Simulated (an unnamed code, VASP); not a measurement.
# Co (linear Co chain, spacing 2.438 A) in two plane-wave programs, part 2 of 2

Aim: how closely do two programs agree when they are given the same cell, functional and k mesh?  Valence electrons are named where the data sets of a main pair hold unlike numbers.

VASP 6.6.1 and the unnamed code.

So far: Starting point; VASP: single point, PBE.

In doubt: warnings of the run leave room for a lower electronic state, so energies may not be the lowest and differences between runs may mislead.

### Step 3. The unnamed code: single point, PBE

Level of this step: the unnamed code beside VASP: Kohn-Sham DFT, plane waves, PBE (unnamed code).

The unnamed code runs on its default PAW (the set named soft_2) files.

The same cell, functional, mesh and smearing now go to the unnamed code, which takes its cutoff from its data sets.

File input.yaml:

```yaml
crystal:
  lattice:
    - [12.0, 0.0, 0.0]
    - [0.0, 12.0, 0.0]
    - [0.0, 0.0, 4.876]
  atoms:
    - { symbol: Co, position: [0.5, 0.5, 0.0], spin: 2.0 }
    - { symbol: Co, position: [0.5, 0.5, 0.5], spin: 2.0 }
hamiltonian:
  xc: pbe
  pseudopotentials: { kind: paw }
magnetization:
  spin_polarized: true
kpoints:
  mp_grid: { grid: [1, 1, 9] }
scf:
  occupations: { method: methfessel_paxton, width: 0.05 }
  n_extra_bands: 8
output:
  forces: true
  eigenvalues: true
```

On the command line:

```console
> dft run input.yaml --threads 2 --pin off --max-ram 4608MiB --backend cpu --events-out ev --progress --plain --runs-dir out
```

Numbers of over 12 decimals in the logs are rounded to 6 here.

The program printed:

```text
scf.n_extra_bands = 8 over 17 filled bands (N_el = 34.0): the run solves 25 bands
Engine: dft, aarch64-unknown-linux-gnu
Pseudopotentials: kind: paw
Pseudopotential: Co, paw, valence charge 17, recommended cutoff 420 eV (normal), Co.paw
Functional definition: PBE
  parameter kappa = 0.804
  parameter beta = 0.066725
  exchange = pbe_x(kappa = kappa, mu = beta*pi^2/3)
  correlation = pbe_c(beta = beta)
Crystal: 2 atoms, lattice volume = 702.144 Å³
Basis set: ecut = 420 eV, 13753 PW (Γ), exchange–correlation on 162×162×72 points (8 copies of the dense FFT grid, shifted against one another)
Bands: 25, of which v1, the nominal top of the filled ones, is band 17 counted from 1 (16 counted from 0)
Symmetry: 32 space group operations
Space group: P4/mmm (ITA 123), of the structure as read, at distance tolerance 8.9e-5 Å
Magnetic group: BNS 123.339 (UNI 999), of the structure as read, at distance tolerance 8.9e-5 Å
k-points: 5 of 9
Non-local potential: Co, projectors of the file, l = 0: 3, l = 1: 2, l = 2: 3, l = 3: 1
PAW form: soft (Blöchl's): semilocal exchange-correlation on the pseudo side does not see the compensation charge
PAW one-centre angular grid: Co, 590 points (default); XC on 64 Gauss nodes
Initial density: superposition of atomic densities (neutral atoms: chi_scale 0, normalization atom)
Starting moments: Σ|m| = 4 μB on 2 of 2 sites
Initial wavefunctions: pseudopotential atomic-orbital guess
Functional: x = pbe(κ = 0.804, μ = 0.219515), c = pbe(β = 0.066725)
SCF iter   1: F=—  HF=-10243.982311 eV  |F-HF|=—  |Δ(HF+E_count)|=         —  Δρ=2.21e-2 (↑2.21e-2 ↓5.66e-3)  dr2=2.62e0  dr2_m=1.07e0  M=4.889 μB ∫|m|=4.906 μB  β_m=0.30  ethr=3.10e-3  ⟨swp⟩=8.1  Hψ=1274  notcnv=0
Mixer restart at iter 1: flushing history
preconditioner: auto → Resta (q_TF=auto, 1.647 Å⁻¹)  ε∞=2.5  [insulator: Δε(μ)=0.064 eV  Ē_g=4.862 eV  σ=0.050 eV  W_gap=0.59  n_scr=46 (ndim 8)  ℏωp=5.9 eV  f_vac=0.840  D(μ)=7.76/eV (n_scr^D=30)  ε∞_Penn≈2.5  vacuum switching on, ρ_ref=1.7e-3 e/Å³]
spin=Collinear: Resta preconditioning applied to the charge; magnetization (m = ρ↑ − ρ↓) channel mixes plain (no charge-response kernel on spin).
SCF iter   2: F=—  HF=-10244.937885 eV  |F-HF|=—  |Δ(HF+E_count)|=   9.56e-1  Δρ=1.04e-2 (↑8.64e-3 ↓1.04e-2)  dr2=3.26e-1  dr2_m=5.39e-1  M=4.889 μB ∫|m|=4.918 μB  β_m=0.39  ethr=3.10e-3  ⟨swp⟩=3.4  Hψ=549  notcnv=0  defer=20
preconditioner: auto → LDOS  [metal: Δε(μ)=0.034 eV  Ē_g=4.567 eV  σ=0.050 eV  W_gap=0.36  n_scr=46 (ndim 8)  ℏωp=5.9 eV  f_vac=0.839  D(μ)=8.17/eV (n_scr^D=30)]
spin=Collinear: LDOS preconditioning applied to the charge; magnetization (m = ρ↑ − ρ↓) channel mixes plain (no charge-response kernel on spin).
SCF iter   3: F=—  HF=-10245.266293 eV  |F-HF|=—  |Δ(HF+E_count)|=   3.28e-1  Δρ=4.80e-3 (↑3.81e-3 ↓4.80e-3)  dr2=4.62e-2  dr2_m=1.12e-1  M=4.888 μB ∫|m|=4.915 μB  β_m=0.54  ethr=9.58e-4  ⟨swp⟩=3.0  Hψ=471  notcnv=0  defer=20
SCF iter   4: F=—  HF=-10245.411586 eV  |F-HF|=—  |Δ(HF+E_count)|=   1.45e-1  Δρ=1.36e-3 (↑1.36e-3 ↓1.10e-3)  dr2=3.29e-3  dr2_m=8.17e-3  M=4.653 μB ∫|m|=4.712 μB  β_m=0.54  ethr=1.36e-4  ⟨swp⟩=3.4  Hψ=457  notcnv=0  defer=20
SCF iter   5: F=—  HF=-10245.423780 eV  |F-HF|=—  |Δ(HF+E_count)|=   1.22e-2  Δρ=7.80e-4 (↑7.80e-4 ↓7.26e-4)  dr2=9.63e-4  dr2_m=2.88e-3  M=4.610 μB ∫|m|=4.679 μB  β_m=0.77  ethr=9.69e-6  ⟨swp⟩=2.5  Hψ=472  notcnv=0  defer=22
SCF iter   6: F=—  HF=-10245.443143 eV  |F-HF|=—  |Δ(HF+E_count)|=   1.94e-2  Δρ=7.38e-4 (↑2.52e-4 ↓7.38e-4)  dr2=1.75e-3  dr2_m=1.36e-3  M=4.465 μB ∫|m|=4.585 μB  β_m=0.88  ethr=2.83e-6  ⟨swp⟩=2.8  Hψ=493  notcnv=0  defer=22
SCF iter   7: F=—  HF=-10245.444809 eV  |F-HF|=—  |Δ(HF+E_count)|=   1.67e-3  Δρ=1.58e-4 (↑7.77e-5 ↓1.58e-4)  dr2=2.78e-5  dr2_m=6.40e-5  M=4.448 μB ∫|m|=4.578 μB  β_m=0.94  ethr=2.83e-6  ⟨swp⟩=2.6  Hψ=452  notcnv=0  defer=22
SCF iter   8: F=—  HF=-10246.177117 eV  |F-HF|=—  |Δ(HF+E_count)|=         —  Δρ=1.26e-2 (↑1.23e-4 ↓1.26e-2)  dr2=1.63e-1  dr2_m=2.56e-1  M=4.495 μB ∫|m|=4.604 μB  β_m=1.00  ethr=8.18e-8  ⟨swp⟩=2.5  Hψ=387  notcnv=0  defer=22
Mixer restart at iter 8: flushing history
[...]
iteration 15: the input's own smearing fills from here on; a Gaussian of 0.05 eV has filled iterations ahead of it
[...]
SCF 1 converged in 21 iterations: F = -10245.746919 eV  dr2 = 1.83e-9
  greatest PAW one-centre occupation: 1.003 electrons in one spin orbital (limit 2), on the Co atom at site 1 (counted from 0), in its partial waves of l = 1
Initial density: read from a saved state, or passed on in memory by an earlier SCF of this step, an earlier step, the calling program or the single point that the run made first
Starting moments: Σ|m| = 4 μB on 2 of 2 sites; this step starts from the density that it was given
Initial wavefunctions: those read from a saved state, or passed on in memory by an earlier step or the calling program
[...]
preconditioner: auto → LDOS  [metal: Δε(μ)=0.122 eV  Ē_g=4.554 eV  σ=0.100 eV  W_gap=0.29  n_scr=46 (ndim 8)  ℏωp=5.9 eV  f_vac=0.854  D(μ)=3.31/eV (n_scr^D=8)]
spin=Collinear: LDOS preconditioning applied to the charge; magnetization (m = ρ↑ − ρ↓) channel mixes plain (no charge-response kernel on spin).
[...]
spin=Collinear: Resta preconditioning applied to the charge; magnetization (m = ρ↑ − ρ↓) channel mixes plain (no charge-response kernel on spin).
[...]
SCF 4 converged in 9 iterations: F = -10245.787869 eV  dr2 = 9.36e-10
[...]
preconditioner: auto → Resta (q_TF=auto, 1.647 Å⁻¹)  ε∞=2.7  [insulator: Δε(μ)=0.136 eV  Ē_g=4.553 eV  σ=0.033 eV  W_gap=0.62  n_scr=46 (ndim 8)  ℏωp=5.9 eV  f_vac=0.854  D(μ)=5.81/eV (n_scr^D=20)  ε∞_Penn≈2.7  vacuum switching on, ρ_ref=1.5e-3 e/Å³]
spin=Collinear: Resta preconditioning applied to the charge; magnetization (m = ρ↑ − ρ↓) channel mixes plain (no charge-response kernel on spin).
[...]
SCF 5 converged in 2 iterations: F = -10245.789206 eV  dr2 = 9.11e-5
  greatest PAW one-centre occupation: 1.003 electrons in one spin orbital (limit 2), on the Co atom at site 0 (counted from 0), in its partial waves of l = 1
Symmetry: 8 space group operations
iter 1 solved again at ethr=2.71e-7 eV; its pass at ethr=2.94e-6 eV (dr2=9.21e-5 eV) is discarded
SCF iter   1: F=—  HF=-10245.789296 eV  |F-HF|=—  |Δ(HF+E_count)|=         —  Δρ=8.54e-5 (↑6.48e-5 ↓8.54e-5)  dr2=9.24e-5  dr2_m=9.41e-7  M=4.626 μB ∫|m|=4.688 μB  ethr=2.71e-7  ⟨swp⟩=1.0  Hψ=1219  notcnv=0
preconditioner: auto → Resta (q_TF=auto, 1.647 Å⁻¹)  ε∞=2.7  [insulator: Δε(μ)=0.133 eV  Ē_g=4.548 eV  σ=0.033 eV  W_gap=0.59  n_scr=46 (ndim 8)  ℏωp=5.9 eV  f_vac=0.854  D(μ)=5.47/eV (n_scr^D=20)  ε∞_Penn≈2.7  vacuum switching on, ρ_ref=1.5e-3 e/Å³]
spin=Collinear: Resta preconditioning applied to the charge; magnetization (m = ρ↑ − ρ↓) channel mixes plain (no charge-response kernel on spin).
SCF iter   2: F=—  HF=-10245.789950 eV  |F-HF|=—  |Δ(HF+E_count)|=   6.55e-4  Δρ=1.14e-3 (↑3.32e-4 ↓1.14e-3)  dr2=8.20e-3  dr2_m=1.62e-3  M=4.552 μB ∫|m|=4.634 μB  ethr=2.94e-6  ⟨swp⟩=1.0  Hψ=1089  notcnv=0
SCF iter   3: F=—  HF=-10245.789913 eV  |F-HF|=—  |Δ(HF+E_count)|=   3.73e-5  Δρ=7.70e-4 (↑3.14e-4 ↓7.70e-4)  dr2=4.86e-3  dr2_m=4.36e-4  M=4.657 μB ∫|m|=4.713 μB  ethr=2.94e-6  ⟨swp⟩=1.0  Hψ=748  notcnv=0
SCF iter   4: F=—  HF=-10245.789297 eV  |F-HF|=—  |Δ(HF+E_count)|=   6.17e-4  Δρ=1.25e-4 (↑3.59e-5 ↓1.25e-4)  dr2=8.01e-5  dr2_m=2.20e-5  M=4.611 μB ∫|m|=4.677 μB  ethr=2.94e-6  ⟨swp⟩=1.0  Hψ=562  notcnv=0
an SCF along what the orbitals of the run's state read of its open shells (or to have them read: on a GPU, or by another smearing), with 24 of the crystal's symmetry operations given up, reached no lower state that the run goes on to. This is no proof of a minimum
iter 1 solved again at ethr=2.66e-7 eV; its pass at ethr=2.94e-6 eV (dr2=9.04e-5 eV) is discarded
SCF iter   1: F=—  HF=-10245.789296 eV  |F-HF|=—  |Δ(HF+E_count)|=         —  Δρ=8.51e-5 (↑6.45e-5 ↓8.51e-5)  dr2=9.19e-5  dr2_m=9.39e-7  M=4.626 μB ∫|m|=4.688 μB  ethr=2.66e-7  ⟨swp⟩=1.0  Hψ=2436  notcnv=0
preconditioner: auto → Resta (q_TF=auto, 1.647 Å⁻¹)  ε∞=2.7  [insulator: Δε(μ)=0.133 eV  Ē_g=4.563 eV  σ=0.033 eV  W_gap=0.59  n_scr=46 (ndim 8)  ℏωp=5.9 eV  f_vac=0.854  D(μ)=5.47/eV (n_scr^D=20)  ε∞_Penn≈2.7  vacuum switching on, ρ_ref=1.5e-3 e/Å³]
spin=Collinear: Resta preconditioning applied to the charge; magnetization (m = ρ↑ − ρ↓) channel mixes plain (no charge-response kernel on spin).
SCF iter   2: F=—  HF=-10245.792771 eV  |F-HF|=—  |Δ(HF+E_count)|=   3.48e-3  Δρ=2.55e-3 (↑7.03e-4 ↓2.55e-3)  dr2=4.17e-2  dr2_m=8.10e-3  M=4.466 μB ∫|m|=4.577 μB  ethr=2.94e-6  ⟨swp⟩=1.0  Hψ=1236  notcnv=0
SCF iter   3: F=—  HF=-10245.790687 eV  |F-HF|=—  |Δ(HF+E_count)|=   2.08e-3  Δρ=1.02e-3 (↑5.20e-4 ↓1.02e-3)  dr2=9.45e-3  dr2_m=5.66e-4  M=4.664 μB ∫|m|=4.720 μB  ethr=2.94e-6  ⟨swp⟩=1.0  Hψ=769  notcnv=0
SCF iter   4: F=—  HF=-10245.789289 eV  |F-HF|=—  |Δ(HF+E_count)|=   1.40e-3  Δρ=2.34e-5 (↑1.43e-5 ↓2.34e-5)  dr2=4.24e-6  dr2_m=1.35e-6  M=4.612 μB ∫|m|=4.678 μB  ethr=2.94e-6  ⟨swp⟩=1.0  Hψ=625  notcnv=0
an SCF along what the orbitals of the run's state read of its open shells (or to have them read: on a GPU, or by another smearing), with 24 of the crystal's symmetry operations given up, reached no lower state that the run goes on to. This is no proof of a minimum
this state was not tested for a lower state beside it, because cold or Methfessel-Paxton smearing, or corrected tetrahedra, fill the levels in a way that the test cannot read (fill_not_monotonic; see scf.lower_state_search)
SCF converged after 9 iterations
Magnetization: 4.6295 μB (19.3148 up, 14.6852 down)
Absolute magnetization: 4.6903 μB (∫|ρ↑−ρ↓|, with the PAW one-centre terms)
Spin contamination: 0.0263 ħ² per cell (⟨S²⟩ above its minimum at these occupations)
Per-site moments (μB) at R_I (Å): [(2.186652, 1.005675), (2.186652, 1.005675)]
Free energy (F): -10245.787869 eV
Harris-Foulkes:  -10245.787869 eV  (|F-HF|=3.51e-10)
Internal energy: -10245.786343 eV  (E = F + TS)
E sigma→0 (E₀):  -10245.787487 eV
Entropy (-TS):   -0.001525 eV (-0.763 meV/atom)
Fermi energy:    -3.614905 eV
--- Per-component energies (eV) ---
  E_band       = -1231.517043
  E_kinetic    = 895.918653
  E_local      = -16922.048356  (includes V_loc(G=0)·N_el)
  E_nonlocal   = 930.250648
  E_hartree    = 7631.834411
  E_xc         = -306.884412
  E_vxc        = -394.899382  (∫ρ·V_xc dr)
  E_paw        = -3045.874238  (= ΣΔE_a)
  E_vpaw       = -1004.410732  (= ΣTr[D̂ρ^β])
  E_aug_tail   = 0.000164  (compensation charges beyond the density's cutoff)
  E_ewald      = 571.016786
  E_smearing   = -0.001525  (= −TS)
  E_closure    = 0.000000  (closes the sum)
  Σ components = -10245.787869   (vs F -10245.787869, Δ=0.00e0)
--- Forces (eV/Å), atoms counted from 1 ---
  atom   1  Co     0.00000000     0.00000000     0.00000000
  atom   2  Co     0.00000000    -0.00000000     0.00000000
  max |Σ_I F_I| component: 1.01e-28 eV/Å
--- Band table (eV; the first three rows and the last of 10) ---
  k-point 0 ↑: bands = [... 13 lower, -5.7434, -5.3644, -5.3642, -5.1317, -5.0767, -5.0767, -1.7247, -1.7247, ... 4 higher]
  k-point 1 ↑: bands = [... 13 lower, -5.7029, -5.3671, -5.3669, -5.1784, -5.1438, -5.1438, -1.6121, -1.6121, ... 4 higher]
  k-point 2 ↑: bands = [... 13 lower, -5.5791, -5.3740, -5.3739, -5.3223, -5.3223, -5.3193, -2.5538, -1.2927, ... 4 higher]
  k-point 4 ↓: bands = [... 13 lower, -4.1746, -3.8918, -3.8918, -3.7457, -3.4933, -3.0447, -3.0447, 0.2188, ... 4 higher]
```

It took 3.1 min on 2 threads of Arm Neoverse N1, shared host; peak memory 0.96 GiB.

### Step 4. Comparison

Known differences besides the potentials themselves: the data sets hold 34 valence electrons in the unnamed code (on its default PAW (the set named soft_2) files) and 18 in VASP; the cutoff is 420 eV in the unnamed code and 350 eV in VASP (PREC = Normal); site moments are counted in spheres of each program's own size. Total energies have different zeros and are not compared.

Both answers:

```tsv
quantity	unnamed code	VASP	difference
total moment (μB)	4.63	4.44	+0.19
moment on Co1 (μB)	2.19	2.17	+0.01
moment on Co2 (μB)	2.19	2.17	+0.01
```

Where the cell holds vacuum, a pressure given here is an average over it and none of the material.

### Step 5. What came out

```json
{
 "difference in total moment (single point, PBE)": "0.19 μB"
}
```

What this shows: The difference in total moment is 0.19 μB (single point, PBE). The data sets hold unlike numbers of valence electrons (34 in the unnamed code and 18 in VASP), so part of the differences may come from the potentials. How closely two codes agree says nothing of how well the functional describes the real material.

[Lines on the potential files, build, host, timing and source positions are cut from VASP's logs without a mark.]

[Logs are printed without paths, hosts, clocks, repeated set-up lines and the standing remarks that a program may print on its own settings, such as how far it seeks lower states.]

[Hosts, paths, dates, database ids (printed as entryN), source tags and the programs' standing remarks are cut or masked in the printed files.]

[VASP runs that did not converge can be left out without a line of their own.]
